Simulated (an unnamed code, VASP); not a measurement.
**IrOs (Os-Ir-Ir-Os stack, (111) layers): VASP beside the unnamed code**

Aim: how closely do two programs agree when they are given the same cell, functional and k mesh? The cell is taken from a series of runs on this material, whose earlier steps may have relaxed, scaled, displaced or heated it; both programs get it as it stands.

Method: plane waves, with VASP 6.6.1 beside it; PBEsol, in the unnamed code.

## 1. The structure

The cell holds 4 atoms: 2 Os and 2 Ir. Cell: a = 2.670 Å, b = 2.670 Å, c = 37.102 Å, α = 90.0°, β = 90.0°, γ = 120.0°. It derives from IrOs. Vacuum lies along c.

## 2. The unnamed code: zone-centre phonons, PBEsol

The unnamed code runs on its PAW soft_1 files.

Second derivatives magnify differences that forces hide, and they need a tight electronic threshold.

The input, input.yaml:

```yaml
crystal:
  lattice:
    - [2.6703518942, 2.8389e-06, 0.0]
    - [-1.3351784057, 2.312591158, 0.0]
    - [0.0, 0.0, 37.1021539564]
  atoms:
    - { symbol: Os, position: [0.0, 0.0, 0.1493942614] }
    - { symbol: Ir, position: [0.3333333333, 0.6666666667, 0.2067188399] }
    - { symbol: Ir, position: [0.6666666667, 0.3333333333, 0.2690238898] }
    - { symbol: Os, position: [0.0, 0.0, 0.3263484683] }
  periodic: [true, true, false]
kpoints:
  mp_grid: { grid: [8, 8, 1] }
hamiltonian:
  xc: pbesol
  pseudopotentials: { kind: paw, paw: { folder: soft_1 }, xc_functional: pbe }
scf:
  occupations: { method: methfessel_paxton, width: 0.2 }
output:
  eigenvalues: true
phonons:
  method: dfpt
  qmesh: [2, 2, 1]
  temperatures: { t_max: 1000, t_step: 50 }
  qpath:
    path:
      - [0.0, 0.0, 0.0]
      - [0.5, 0.0, 0.0]
      - [0.33333333, 0.33333333, 0.0]
      - [0.0, 0.0, 0.0]
    npoints: 10
```

The run is started by

```
> dft run input.yaml --threads 4 --pin off --max-ram 12288MiB --backend cpu --events-out ev --progress --plain --runs-dir out
```

Numbers of over 12 decimals in the logs are rounded to 6 here.

Output:

```text
Warning: crystal.symmetry: narrowed to the stabiliser of the run's FFT grids — unitary ops 12 → 6. A phonons.method: dfpt run fills in the rows of the dynamical matrix that it does not solve by its symmetry operations, which is exact only for operations that map its FFT grids onto themselves: filled in by any other, the frequencies could depend on the order in which like atoms are typed, or, by more than the grids' own error, on where the crystal sits among the grids' points. Excluded: 6 operations. The run can therefore solve more perturbations, solve them on more k-points, or both, and cost more. [rest of the remark cut]
Engine: dft, aarch64-unknown-linux-gnu
Pseudopotentials: kind: paw
Pseudopotential: Os, paw, valence charge 16, recommended cutoff 420 eV (normal), soft_1/Os.paw
Pseudopotential: Ir, paw, valence charge 17, recommended cutoff 420 eV (normal), soft_1/Ir.paw
Functional definition: PBEsol
  exchange = pbesol_x
  correlation = pbesol_c
Crystal: 4 atoms, lattice volume = 229.122 Å³
Basis set: ecut = 420 eV, 4581 PW (Γ), exchange–correlation on 36×36×500 points (8 copies of the dense FFT grid, shifted against one another)
Bands: 40, of which v1, the nominal top of the filled ones, is band 33 counted from 1 (32 counted from 0)
Symmetry: 12 space group operations
k-points: 10 of 64 (irreducible under 6 space group operations, time reversal used)
Non-local potential: Os, projectors of the file, l = 0: 3, l = 1: 2, l = 2: 2, l = 3: 1
Non-local potential: Ir, projectors of the file, l = 0: 3, l = 1: 2, l = 2: 2, l = 3: 1
PAW form: soft (Blöchl's): semilocal exchange-correlation on the pseudo side does not see the compensation charge
PAW frozen core: Os, regenerated for the run's functional, and the local potential with it (the file was generated under x = pbe(κ = 0.804, μ = 0.219515), c = pbe(β = 0.066725))
PAW frozen core: Ir, regenerated for the run's functional, and the local potential with it (the file was generated under x = pbe(κ = 0.804, μ = 0.219515), c = pbe(β = 0.066725))
PAW one-centre angular grid: Os, 590 points (default); XC on 64 Gauss nodes
PAW one-centre angular grid: Ir, 590 points (default); XC on 64 Gauss nodes
Initial density: superposition of atomic densities (neutral atoms: chi_scale 0, normalization atom)
Initial wavefunctions: pseudopotential atomic-orbital guess
Functional: x = pbesol(κ = 0.804, μ = 0.123457), c = pbesol(β = 0.046)
SCF iter   1: F=—  HF=-46103.506224 eV  |F-HF|=—  |Δ(HF+E_count)|=         —  Δρ=3.04e-2  dr2=2.97e0  ethr=3.10e-3  ⟨swp⟩=14.4  Hψ=3046  notcnv=0
preconditioner: auto → LDOS  [metal: Δε(μ)=0.018 eV  Ē_g=6.458 eV  σ=0.200 eV  W_gap=0.08  n_scr=26 (ndim 8)  ℏωp=14.3 eV  f_vac=0.709  D(μ)=4.68/eV (n_scr^D=22)  β→1.0]
SCF iter   2: F=—  HF=-46103.494736 eV  |F-HF|=—  |Δ(HF+E_count)|=   1.15e-2  S|Δr|=    0.00e0  Δρ=2.81e-2  dr2=3.81e0  ethr=3.10e-3  ⟨swp⟩=4.3  Hψ=1270  notcnv=0  defer=11
SCF iter   3: F=—  HF=-46102.664011 eV  |F-HF|=—  |Δ(HF+E_count)|=   8.31e-1  S|Δr|=    0.00e0  Δρ=4.53e-3  dr2=1.32e-1  ethr=3.10e-3  ⟨swp⟩=3.5  Hψ=988  notcnv=0  defer=6
SCF iter   4: F=—  HF=-46102.663807 eV  |F-HF|=—  |Δ(HF+E_count)|=   2.04e-4  S|Δr|=    0.00e0  Δρ=1.79e-3  dr2=8.57e-3  ethr=2.00e-4  ⟨swp⟩=3.0  Hψ=895  notcnv=0  defer=5
SCF iter   5: F=—  HF=-46102.662285 eV  |F-HF|=—  |Δ(HF+E_count)|=   1.52e-3  S|Δr|=    0.00e0  Δρ=5.15e-4  dr2=1.06e-3  ethr=1.30e-5  ⟨swp⟩=3.5  Hψ=944  notcnv=0  defer=5
SCF iter   6: F=—  HF=-46102.662353 eV  |F-HF|=—  |Δ(HF+E_count)|=   6.74e-5  S|Δr|=    0.00e0  Δρ=1.89e-4  dr2=2.04e-4  ethr=1.60e-6  ⟨swp⟩=3.3  Hψ=860  notcnv=0  defer=5
SCF iter   7: F=—  HF=-46102.662376 eV  |F-HF|=—  |Δ(HF+E_count)|=   2.33e-5  S|Δr|=    0.00e0  Δρ=6.20e-5  dr2=1.51e-5  ethr=3.09e-7  ⟨swp⟩=3.7  Hψ=869  notcnv=0  defer=5
SCF iter   8: F=—  HF=-46102.662356 eV  |F-HF|=—  |Δ(HF+E_count)|=   2.03e-5  S|Δr|=    0.00e0  Δρ=1.60e-5  dr2=2.64e-6  ethr=2.29e-8  ⟨swp⟩=4.1  Hψ=960  notcnv=0  defer=5
SCF iter   9: F=—  HF=-46102.662297 eV  |F-HF|=—  |Δ(HF+E_count)|=   5.89e-5  S|Δr|=    0.00e0  Δρ=4.38e-6  dr2=9.03e-8  ethr=3.99e-9  ⟨swp⟩=3.6  Hψ=748  notcnv=0  defer=5
SCF iter  10: F=—  HF=-46102.662297 eV  |F-HF|=—  |Δ(HF+E_count)|=   1.88e-7  S|Δr|=    0.00e0  Δρ=1.97e-6  dr2=8.55e-9  ethr=1.37e-10  ⟨swp⟩=3.6  Hψ=1006  notcnv=0  defer=5
SCF iter  11: F=—  HF=-46102.662297 eV  |F-HF|=—  |Δ(HF+E_count)|=  8.00e-10  S|Δr|=    0.00e0  Δρ=7.69e-7  dr2=1.71e-9  ethr=1.30e-11  ⟨swp⟩=4.0  Hψ=1066  notcnv=0  defer=5
SCF iter  12: F=—  HF=-46102.662297 eV  |F-HF|=—  |Δ(HF+E_count)|=   3.59e-9  S|Δr|=    0.00e0  Δρ=2.13e-7  dr2=1.08e-10  ethr=2.59e-12  ⟨swp⟩=4.1  Hψ=939  notcnv=0  defer=5
SCF iter  13: F=-46102.662297 eV  HF=-46102.662297 eV  |F-HF|=2.69e-10  |Δ(HF+E_count)|=   1.01e-9  S|Δr|=    0.00e0  Δρ=3.97e-8  dr2=4.94e-12  ethr=1.00e-12  ⟨swp⟩=20.9  Hψ=3954  notcnv=0
SCF 1 converged in 13 iterations: F = -46102.662297 eV  dr2 = 4.94e-12
  greatest PAW one-centre occupation: 1.000 electrons in one spin orbital (limit 2), on the Ir atom at site 2 (counted from 0), in its partial waves of l = 0
phonons: the bands overlap, so this run is a metal and interpolates without the dipole-dipole term. If the crystal is really an insulator or semiconductor, its LO-TO splitting is missing
NSCF: frozen V_eff on 10 k-points
NSCF: frozen V_eff on 34 k-points
DFPT response loops at q = (0, 0, 0) (fractional): preconditioner auto → none (partly filled bands, converged f_vac=0.712); β = 0.50; Broyden in place of MSR1
NSCF: frozen V_eff on 68 k-points
DFPT response loops at q = (0, -0.5, 0) (fractional): mixed as the last ones told, above
SCF converged after 13 iterations
Stability not checked: this state was not tested for a lower state beside it, because cold or Methfessel-Paxton smearing, or corrected tetrahedra, fill the levels in a way that the test cannot read (fill_not_monotonic; see scf.lower_state_search)
Free energy (F): -46102.662297 eV
Harris-Foulkes:  -46102.662297 eV  (|F-HF|=2.69e-10)
Internal energy: -46102.667787 eV  (E = F + TS)
E sigma→0 (E₀):  -46102.663669 eV
Entropy (-TS):   0.005490 eV (1.372 meV/atom)
Fermi energy:    -5.612885 eV
--- Per-component energies (eV) ---
  E_band       = -2373.805842
  E_kinetic    = 2062.626321
  E_local      = -414376.977174  (includes V_loc(G=0)·N_el)
  E_nonlocal   = 786.756840
  E_hartree    = 205613.031992
  E_xc         = -921.361234
  E_vxc        = -1002.210167  (∫ρ·V_xc dr)
  E_paw        = -36089.932955  (= ΣΔE_a)
  E_vpaw       = -1070.067235  (= ΣTr[D̂ρ^β])
  E_aug_tail   = 0.001597  (compensation charges beyond the density's cutoff)
  E_ewald      = 196822.160134
  E_core_change = 1.026692  (= ΣΔE_core)
  E_smearing   = 0.005490  (= −TS)
  E_closure    = -0.000000  (closes the sum)
  Σ components = -46102.662297   (vs F -46102.662297, Δ=0.00e0)
--- Band table (eV; the first three rows and the last of 10) ---
  k-point 0: bands = [... 29 lower, -8.2740, -8.2740, -6.5904, -6.5904, -6.5010, -6.2266, -6.2266, -5.6401, ... 3 higher]
  k-point 1: bands = [... 29 lower, -8.2037, -7.8185, -7.2215, -7.0808, -6.6794, -6.6339, -6.1467, -5.7462, ... 3 higher]
  k-point 2: bands = [... 29 lower, -7.9132, -7.6538, -7.2480, -6.8849, -6.3197, -5.6318, -5.4983, -4.7503, ... 3 higher]
  k-point 9: bands = [... 29 lower, -7.6632, -6.3696, -6.3201, -5.1610, -4.9277, -4.6273, -4.5230, -0.0588, ... 3 higher]
--- Phonons (Γ-DFPT): 8 representative perturbations + reference (Σ response iterations 46) ---
  ASR residual: 6.515e-5 → 0.000e0 eV/Å²; symmetrization residual: 1.956e-4 eV/Å²
  The last average, over the group as it would stand without the narrowing to the FFT grids, took up to 2.259e-5 eV/Å² of the zone centre's force constants
  ASR residual per site (eV/Å²): 3.38e-5 6.52e-5 4.69e-5 3.06e-5
  Γ frequencies (cm⁻¹): 0.00 0.00 0.00 56.35 56.35 101.80 115.08 115.08 123.77 123.77 195.11 214.28
--- Phonons (arbitrary-q DFPT): 2 irreducible q on the 2×2×1 mesh ---
  q = [0.0000, 0.0000, 0.0000] (star 1, of the zone-centre solve; hermiticity 1.02e-5, symmetrization 5.12e-6, taken by the last average 1.18e-6): -0.00 -0.00 -0.00 56.35 56.35 101.80 115.08 115.08 123.77 123.77 195.11 214.28
  q = [0.0000, -0.5000, 0.0000] (star 3, 12 solved perturbations in 356 linear systems a pass and spin channel, the states on 34 of 64 k-point pairs; hermiticity 6.72e-6, symmetrization 3.36e-6, taken by the last average 1.35e-6): -72.49 -61.82 85.51 96.60 109.49 134.96 144.04 149.64 151.44 156.11 199.68 204.80
  sum rule: each row above includes the acoustic sum rule's correction from the zone centre's row sums; it moved no ω² by more than (0.30 cm⁻¹)²
  mesh force constants: q→R imaginary residual 9.77e-18; ASR residual 6.515e-5 → 0.000e0 eV/Å²; symmetrization residual 1.066e-14 eV/Å²
  interpolated dispersion: 31 rows × 12 modes
  density of states and harmonic sums: on the 26×26×1 q-mesh, interpolated from the force constants of a 2×2×1 supercell (no non-analytic term)
  largest difference from the sums on the solved wave vectors: F 2.35e-1 eV, S 3.07e-4 and C_V 7.47e-5 eV/K
  zero-point energy: 0.084488 eV/cell   skipped modes (ω ≤ 0): 96, of them read as no rigid motion or as one in doubt: 93 (1.402e0 modes/cell left out, lowest -72.49 cm⁻¹)   left out of the sums: 1.17e-1 of the cell's modes: C_V's classical limit lies that fraction below 3 k_B per atom; for a crystal, a wire or a layer, F and S can be off by more, and a phonons.interpolated_qmesh denser along its periods is the remedy for the sampling
```

Wall time 4 min (4 threads of Arm Neoverse V1, shared host); peak memory 1.3 GiB.

The column dr2 measures how far the density is from self-consistency, as an energy; F and HF (Harris–Foulkes) agree once it is small.

[end of part 1 of 3]

[Lines on the potential files, build, host, timing and source positions are cut from VASP's logs without a mark.]

[Logs are printed without paths, hosts, clocks, repeated set-up lines and the standing remarks that a program may print on its own settings, such as how far it seeks lower states.]

[Hosts, paths, dates, database ids (printed as entryN), source tags and the programs' standing remarks are cut or masked in the printed files.]

[VASP runs that did not converge can be left out without a line of their own.]
